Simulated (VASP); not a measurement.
# Ga4AsP3 (Cm) in VASP: settings compared

One crystal, Ga4AsP3, is run at these levels: PBEsol, LDA, r2SCAN; tasks: band structure.

Everything below comes from runs of VASP 6.6.1. Logs are shortened: lines on timing, memory, paths and dates and some standing lists are left out, and cuts for length are marked.

## Step 1: Starting point

The structure is monoclinic, space group Cm (No. 8). The conventional cell has a = 12.719 Å, b = 4.090 Å, c = 6.586 Å, α = 90.00°, β = 101.86°, γ = 90.00°. Around Ga (site symmetry m) lie 2 P at 2.33 to 2.34 Å and 2 As at 2.45 Å. Ga (site symmetry m) is surrounded by 3 P at 2.36 to 2.41 Å and 1 As at 2.42 Å. Ga (site symmetry m) has 3 P at 2.33 to 2.40 Å and 1 As at 2.42 Å as nearest neighbours. Ga (site symmetry m) has 4 P at 2.33 to 2.42 Å as nearest neighbours. As (site symmetry m) is surrounded by 4 Ga at 2.42 to 2.45 Å. P (site symmetry m) has 4 Ga at 2.33 to 2.41 Å as nearest neighbours. Around P (site symmetry m) lie 4 Ga at 2.33 to 2.40 Å. P (site symmetry m) is surrounded by 4 Ga at 2.33 to 2.42 Å.

The cell comes from a database or a generator and needn't be the stable form of this composition.

## Step 2: Band structure, PBEsol

Contents of POSCAR:

```
Ga4AsP3                                 
1.0
   -2.8917170599      2.8917170599     -0.0000000000
   -2.6502530921     -5.5419701520      2.6244930405
    2.7523872011      2.7523872011      5.3122456272
  Ga              As              P             
     4     1     3
Direct
     0.9979312497030279    0.9958624994060554    0.9932441786100868
     0.7560283406998054    0.5120566813996109    0.2535079627340688
     0.4998263940917855    0.9996527881835711    0.5091113606413571
     0.2492134657332895    0.4984269314665790    0.7516220735275834
     0.5619621445652652    0.1239242891305306    0.1856563947051096
     0.3126277423654623    0.6252554847309245    0.4390585025986347
     0.0617166745846191    0.1234333491692383    0.6850078876250001
     0.8106939882567449    0.6213879765134900    0.9327916395581595
```

Contents of INCAR.step1:

```
SYSTEM = Ga4AsP3
PREC = Accurate
ENCUT = 520
EDIFF = 1E-7
ISMEAR = 0
SIGMA = 0.02
LREAL = .FALSE.
LASPH = .TRUE.
NELM = 100
ALGO = Fast
ISIF = 2
LWAVE = .FALSE.
LCHARG = .TRUE.
GGA = PS
KPAR = 2
```

Contents of KPOINTS.step1:

```
Automatic mesh
0
G
  2 2 2
  0 0 0
```

Contents of INCAR.step2:

```
SYSTEM = Ga4AsP3
PREC = Accurate
ENCUT = 520
EDIFF = 1E-7
ISMEAR = 0
SIGMA = 0.05
LREAL = .FALSE.
LASPH = .TRUE.
NELM = 100
ALGO = Fast
ISIF = 2
LWAVE = .FALSE.
LCHARG = .FALSE.
GGA = PS
ICHARG = 11
KPAR = 2
```

Contents of KPOINTS.step2:

```
path GYFLI,I1ZF1,YX1,XGN,MG
15
line-mode
reciprocal
 0.0000000000  0.0000000000  0.0000000000  G
 0.0000000000 -0.5000000000  1.0000000000  Y

 0.0000000000 -0.5000000000  1.0000000000  Y
 0.0000000000  0.2031250000  1.2812500000  F

 0.0000000000  0.2031250000  1.2812500000  F
 0.0000000000 -0.5000000000  0.5000000000  L

 0.0000000000 -0.5000000000  0.5000000000  L
 0.4687500000 -0.7343750000  0.5000000000  I

 0.5312500000 -0.2656250000 -0.5000000000  I1
 0.0000000000  0.0000000000 -0.5000000000  Z

 0.0000000000  0.0000000000 -0.5000000000  Z
 0.0000000000 -1.2031250000 -0.2812500000  F1

 0.0000000000 -0.5000000000  1.0000000000  Y
 0.3125000000 -0.6562500000  1.0000000000  X1

 0.6875000000 -0.3437500000  0.0000000000  X
 0.0000000000  0.0000000000  0.0000000000  G

 0.0000000000  0.0000000000  0.0000000000  G
 0.5000000000 -0.5000000000  0.5000000000  N

 0.5000000000 -0.5000000000  0.0000000000  M
 0.0000000000  0.0000000000  0.0000000000  G
```

Potentials or basis: VASP PAW PBE potentials, release 64 (Ga_d, As, P).

On the command line:

```bash
$ cat potpaw_PBE.64/Ga_d/POTCAR potpaw_PBE.64/As/POTCAR potpaw_PBE.64/P/POTCAR > POTCAR
$ cp INCAR.step1 INCAR
$ cp KPOINTS.step1 KPOINTS
$ mpirun -np 2 vasp_std > vasp.out
$ cp INCAR.step2 INCAR
$ cp KPOINTS.step2 KPOINTS
$ mpirun -np 2 vasp_std > vasp.out
```

OUTCAR:

```text
SYSTEM = Ga4AsP3
   PREC = Accurate
   ENCUT = 520
   EDIFF = 1E-7
   ISMEAR = 0
   LREAL = .FALSE.
   LASPH = .TRUE.
   NELM = 100
   ISIF = 2
   GGA = PS
   ICHARG = 11

 ion  position               nearest neighbor table
   1  0.998  0.996  0.993-   8 2.33   7 2.34   5 2.45   5 2.45
   2  0.756  0.512  0.254-   8 2.36   6 2.41   6 2.41   5 2.42
   3  0.500  1.000  0.509-   6 2.33   7 2.40   7 2.40   5 2.42
   4  0.249  0.498  0.752-   7 2.33   6 2.36   8 2.42   8 2.42
   5  0.562  0.124  0.186-   2 2.42   3 2.42   1 2.45   1 2.45
   6  0.313  0.625  0.439-   3 2.33   4 2.36   2 2.41   2 2.41
   7  0.062  0.123  0.685-   4 2.33   1 2.34   3 2.40   3 2.40
   8  0.811  0.621  0.933-   1 2.33   2 2.36   4 2.42   4 2.42

  LATTYP: Found a base centered monoclinic cell.
 ALAT       =    12.7191547770
 B/A-ratio  =     0.3215233682
 C/A-ratio  =     0.5177768013
 COS(beta)  =    -0.2054864941

  Lattice vectors:

 A1 = (  -5.5419701520,  -2.6502530921,   2.6244930405)
 A2 = (  -2.6502530921,  -5.5419701520,   2.6244930405)
 A3 = (   2.7523872011,   2.7523872011,   5.3122456272)

Analysis of symmetry for initial positions (statically):
=====================================================================
 Subroutine PRICEL returns:
 Original cell was already a primitive cell.

 Routine SETGRP: Setting up the symmetry group for a
 base centered monoclinic supercell.

 Subroutine GETGRP returns: Found  2 space group operations
 (whereof  2 operations were pure point group operations)
 out of a pool of  4 trial point group operations.

The static configuration has the point symmetry C_1h.

Analysis of symmetry for dynamics (positions and initial velocities):
=====================================================================
 Subroutine PRICEL returns:
 Original cell was already a primitive cell.

 Routine SETGRP: Setting up the symmetry group for a
 base centered monoclinic supercell.

 Subroutine GETGRP returns: Found  2 space group operations
 (whereof  2 operations were pure point group operations)
 out of a pool of  4 trial point group operations.

The dynamic configuration has the point symmetry C_1h.

 Subroutine INISYM returns: Found  2 space group operations
 (whereof  2 operations are pure point group operations),
 and found     1 'primitive' translations

----------------------------------------------------------------------------------------

                                     Primitive cell

  volume of cell :     167.6223

  direct lattice vectors                    reciprocal lattice vectors
    -2.891717060  2.891717060  0.000000000    -0.218729460  0.127085840  0.047482505
    -2.650253092 -5.541970152  2.624493040    -0.091643620 -0.091643620  0.094965009
     2.752387201  2.752387201  5.312245627     0.045276153  0.045276153  0.141327237

  length of vectors
     4.089505485  6.680212447  6.585683276     0.257386820  0.160671899  0.155155560

  position of ions in fractional coordinates (direct lattice)
     0.997931250  0.995862499  0.993244179
     0.756028341  0.512056681  0.253507963
     0.499826394  0.999652788  0.509111361
     0.249213466  0.498426931  0.751622074
     0.561962145  0.123924289  0.185656395
     0.312627742  0.625255485  0.439058503
     0.061716675  0.123433349  0.685007888
     0.810693988  0.621387977  0.932791640

  ion indices of the primitive-cell ions
   primitive index   ion index
                 1           1
                 2           2
                 3           3
                 4           4
                 5           5
                 6           6
                 7           7
                 8           8

----------------------------------------------------------------------------------------

 KPOINTS: path GYFLI,I1ZF1,YX1,XGN,MG

Interpolating k-points between supplied coordinates.

 Line segments in fractional coordinates (reciprocal lattice):
    0.000000  0.000000  0.000000  ...  0.000000 -0.500000  1.000000
    0.000000 -0.500000  1.000000  ...  0.000000  0.203125  1.281250
    0.000000  0.203125  1.281250  ...  0.000000 -0.500000  0.500000
    0.000000 -0.500000  0.500000  ...  0.468750 -0.734375  0.500000
    0.531250 -0.265625 -0.500000  ...  0.000000  0.000000 -0.500000
    0.000000  0.000000 -0.500000  ...  0.000000 -1.203125 -0.281250
    0.000000 -0.500000  1.000000  ...  0.312500 -0.656250  1.000000
    0.687500 -0.343750  0.000000  ...  0.000000  0.000000  0.000000
    0.000000  0.000000  0.000000  ...  0.500000 -0.500000  0.500000
    0.500000 -0.500000  0.000000  ...  0.000000  0.000000  0.000000

 Generated    15 points on each line segment, for a total of    150 k-points:

 Following reciprocal coordinates:
            Coordinates               Weight
  0.000000  0.000000  0.000000      0.006667
  0.000000 -0.035714  0.071429      0.006667
  0.000000 -0.071429  0.142857      0.006667
  0.000000 -0.107143  0.214286      0.006667
  0.000000 -0.142857  0.285714      0.006667
  0.000000 -0.178571  0.357143      0.006667
[... 16 lines left out ...]
  0.000000 -0.148438  1.140625      0.006667
  0.000000 -0.098214  1.160714      0.006667
 [... further k-points ...]
   k-points           NKPTS =    150   k-points in BZ     NKDIM =    150   number of bands    NBANDS=     43
   number of dos      NEDOS =    301   number of ions     NIONS =      8
   total plane-waves  NPLWV =  75000
   dimension x,y,z NGX =    30 NGY =   50 NGZ =   50
   dimension x,y,z NGXF=    60 NGYF=  100 NGZF=  100
   ions per type =               4   1   3
   NGX,Y,Z   is equivalent  to a cutoff of  12.20, 12.44, 12.62 a.u.
   NGXF,Y,Z  is equivalent  to a cutoff of  24.39, 24.89, 25.24 a.u.
 SYSTEM =  Ga4AsP3
   PREC   = accura    normal or accurate (medium, high low for compatibility)
   ISTART =      0    job   : 0-new  1-cont  2-samecut
   ICHARG =     11    charge: 1-file 2-atom 10-const
   ISPIN  =      1    spin polarized calculation?
   LNONCOLLINEAR =      F non collinear calculations
   LSORBIT =      F    spin-orbit coupling
   LASPH  =      T    aspherical Exc in radial PAW
   ENCUT  =  520.0 eV  38.22 Ry    6.18 a.u.   7.60 12.42 12.25*2*pi/ulx,y,z
   NELM   =    100;   NELMIN=  2; NELMDL=  0     # of ELM steps
   EDIFF  = 0.1E-06   stopping-criterion for ELM
   LREAL  =      F    real-space projection
   EDIFFG = 0.1E-05   stopping-criterion for IOM
   NSW    =      0    number of steps for IOM
   IBRION =     -1    ionic relax: 0-MD 1-quasi-New 2-CG
   NFREE  =      0    steps in history (QN), initial steepest desc. (CG)
   ISIF   =      2    stress and relaxation
   ISYM   =      2    0-nonsym 1-usesym 2-fastsym
   POTIM  = 0.5000    time-step for ionic-motion
   TEBEG  =    0.0;   TEEND  =   0.0 temperature during run
   PSTRESS=    0.0 pullay stress
   NELECT =      72.0000    total number of electrons
   NUPDOWN=      -1.0000    fix difference up-down
   EMIN   =  10.00;   EMAX   =-10.00  energy-range for DOS
   EFERMI =   0.00;   METHOD = LEGACY
   ISMEAR =     0;   SIGMA  =   0.05  broadening in eV -4-tet -1-fermi 0-gaus
   EFERMI_NEDOS =   21; number of points for ismear=-14 and -15
   IALGO  =     68    algorithm
   IMIX   =      4    mixing-type and parameters
     AMIX     =   0.40;   BMIX     =  1.00
     AMIX_MAG =   1.60;   BMIX_MAG =  1.00
  volume/ion in A,a.u.               =      20.95       141.40
  Fermi-wavevector in a.u.,A,eV,Ry     =   1.235213  2.334214 20.759096  1.525750
  Thomas-Fermi vector in A             =   2.369871
   LORBIT       =      0    0 simple, 1 ext, 2 COOP (PROOUT), +10 PAW based schemes
   GGA     = PS    functional components
   LHFCALC =     F    Hartree Fock is set to
   AEXX    =    0.0000 exact exchange contribution
   IVDW    =     0    specifies the selected vdW correction
   LEPSILON=     F    determine dielectric tensor
   LRPA    =     F    only Hartree local field effects (RPA)
 non-spin polarized calculation
 RMM-DIIS sequential band-by-band and
 Gauss-broadening in eV      SIGMA  =   0.05
  energy-cutoff  :      520.00
  volume of cell :      167.62
 maximum number of plane-waves:      4548

 number of electron      71.9999997 magnetization

 Free energy of the ion-electron system (eV)
  ---------------------------------------------------
  ext. energy  EPLUGINS =         0.00000000
  ---------------------------------------------------
  free energy    TOTEN  =       -34.25873258 eV

  energy without entropy =      -34.25873258  energy(sigma->0) =      -34.25873258

 E-fermi :   4.7680     XC(G=0):  -9.9069

 val. band max:        4.5301782305   @ k =   0.0000   0.0000   0.0000
 cond. band min:       5.1850271093   @ k =   0.0000  -0.5000   1.0000
 fundamental gap:      0.6548488788
 Fermi energy:         4.7679591408

 k-point     1 :       0.0000    0.0000    0.0000
  band No.  band energies     occupation
      1     -10.4100      2.00000
      2     -10.3988      2.00000
      3     -10.3835      2.00000
      4     -10.3220      2.00000
      5     -10.3190      2.00000
      6     -10.2972      2.00000
[... 35 lines left out ...]
     42       8.2153      0.00000
     43       8.5213      0.00000

 k-point     2 :       0.0000   -0.0357    0.0714
  band No.  band energies     occupation
      1     -10.4096      2.00000
      2     -10.3988      2.00000
      3     -10.3827      2.00000
      4     -10.3231      2.00000
      5     -10.3186      2.00000
      6     -10.2968      2.00000
[... 35 lines left out ...]
     42       8.2311      0.00000
     43       8.5851      0.00000

 k-point     3 :       0.0000   -0.0714    0.1429
  band No.  band energies     occupation
      1     -10.4086      2.00000
      2     -10.3987      2.00000
      3     -10.3805      2.00000
      4     -10.3262      2.00000
      5     -10.3173      2.00000
      6     -10.2958      2.00000
[... 35 lines left out ...]
     42       8.4286      0.00000
     43       8.5847      0.00000

 k-point     4 :       0.0000   -0.1071    0.2143
  band No.  band energies     occupation
      1     -10.4071      2.00000
      2     -10.3985      2.00000
      3     -10.3770      2.00000
      4     -10.3311      2.00000
      5     -10.3154      2.00000
      6     -10.2945      2.00000
[... 863 lines left out ...]
     42       8.0237      0.00000
     43       8.5252      0.00000

 k-point    23 :       0.0000   -0.1484    1.1406
  band No.  band energies     occupation
      1     -10.4071      2.00000
      2     -10.3988      2.00000
      3     -10.3830      2.00000
      4     -10.3296      2.00000
      5     -10.3170      2.00000
      6     -10.2943      2.00000
[... 35 lines left out ...]
     42       8.0458      0.00000
     43       8.4502      0.00000

 k-point    24 :       0.0000   -0.0982    1.1607
  band No.  band energies     occupation
      1     -10.4080      2.00000
      2     -10.3986      2.00000
      3     -10.3803      2.00000
      4     -10.3281      2.00000
      5     -10.3169      2.00000
      6     -10.2950      2.00000
[... 35 lines left out ...]
     42       8.2971      0.00000
     43       8.8276      0.00000

 [... further k-points ...]

------------------------ aborting loop because EDIFF is reached ----------------------------------------

  FORCE on cell =-STRESS in cart. coord.  units (eV):
  Direction    XX          YY          ZZ          XY          YZ          ZX
  --------------------------------------------------------------------------------------
  -------------------------------------------------------------------------------------
  Total        6.7422271      6.7422271      7.1576219     -3.6346385      0.0562217      0.0562216
  in kB       64.4439648     64.4439648     68.4144160    -34.7408223      0.5373821      0.5373809
  external PRESSURE =      65.7674485 kB  Pullay stress =       0.0000000 kB

 VOLUME and BASIS-vectors are now :
 -----------------------------------------------------------------------------
  energy-cutoff  :      520.00
  volume of cell :      167.62
      direct lattice vectors                 reciprocal lattice vectors
    -2.891717060  2.891717060  0.000000000    -0.218729460  0.127085840  0.047482505
    -2.650253092 -5.541970152  2.624493040    -0.091643620 -0.091643620  0.094965009
     2.752387201  2.752387201  5.312245627     0.045276153  0.045276153  0.141327237

 POSITION                                       TOTAL-FORCE (eV/Angst)
 -----------------------------------------------------------------------------------
     -2.79123      0.10049      7.88999        -0.005134     -0.005134     -0.192063
     -2.84555      0.04617      2.69059        -0.018449     -0.018449     -0.140902
     -2.69342     -2.69342      5.32811         0.020133      0.020133     -0.142287
      0.02714      0.02714      5.30092        -0.001549     -0.001549     -0.155924
     -1.44247      1.44925      1.31149        -0.006200     -0.006200      0.149762
     -1.35266     -1.35266      3.97337         0.008307      0.008307      0.178904
      1.37981      1.37981      3.96288         0.013747      0.013747      0.161259
     -1.42373      1.46799      6.58605        -0.010854     -0.010854      0.141251
 -----------------------------------------------------------------------------------
    total drift:                                0.003402      0.031838      0.061129

  FREE ENERGIE OF THE ION-ELECTRON SYSTEM (eV)
  ---------------------------------------------------
  free  energy   TOTEN  =       -34.2587325805 eV

  energy  without entropy=      -34.2587325805  energy(sigma->0) =      -34.25873258
```

Run time: 9.6 min. Hardware: 2 MPI ranks of Intel Xeon Platinum 8488C (Sapphire Rapids), shared host; peak memory 0.87 GiB.

Results:

```yaml
Band_gap_on_the_k_mesh: 0.65 eV, indirect (least direct gap 0.74 eV)
Band_gap_along_the_path: 0.65 eV, indirect (least direct gap 0.74 eV)
```

Levels at the corners of the path, in eV from the valence-band top:
```tsv
point	band 33	band 34	band 35	band 36	band 37	band 38	band 39	band 40
Γ	-1.23	-0.34	-0.12	0.00	0.74	1.07	1.42	1.62
Y	-1.15	-0.96	-0.91	-0.60	0.65	0.87	1.24	1.40
Y	-1.15	-0.96	-0.91	-0.60	0.65	0.87	1.24	1.40
F	-1.65	-1.40	-1.28	-1.00	1.03	1.64	1.83	2.31
F	-1.65	-1.40	-1.28	-1.00	1.03	1.64	1.83	2.31
L	-2.04	-1.93	-1.34	-1.03	1.40	1.53	1.93	2.13
L	-2.04	-1.93	-1.34	-1.03	1.40	1.53	1.93	2.13
I	-2.53	-2.36	-1.46	-1.34	1.61	1.74	2.37	2.58
I1	-2.53	-2.36	-1.46	-1.34	1.61	1.74	2.37	2.58
Z	-1.78	-1.48	-1.38	-1.22	1.55	1.76	2.18	2.39
Z	-1.78	-1.48	-1.38	-1.22	1.55	1.76	2.18	2.39
F1	-1.65	-1.40	-1.28	-1.00	1.03	1.64	1.83	2.31
Y	-1.15	-0.96	-0.91	-0.60	0.65	0.87	1.24	1.40
X1	-2.55	-2.19	-1.71	-1.60	2.08	2.91	3.01	3.83
X	-2.55	-2.19	-1.71	-1.60	2.08	2.91	3.01	3.84
Γ	-1.23	-0.34	-0.12	0.00	0.74	1.07	1.42	1.62
Γ	-1.23	-0.34	-0.12	0.00	0.74	1.07	1.42	1.62
N	-2.16	-1.94	-1.32	-0.95	1.39	1.43	1.71	2.16
M	-2.79	-2.71	-2.02	-1.83	3.20	3.27	3.34	3.40
Γ	-1.23	-0.34	-0.12	0.00	0.74	1.07	1.42	1.62
```

Caveat: the k mesh is coarse (spacing up to 0.81 Å⁻¹), so the values aren't converged; the log is that of the step along the path at fixed density, whose energy, stress, charges and moments have no meaning; the PAW data sets were made with another functional, which shifts forces and pressure a little.

[end of part 1 of 3]
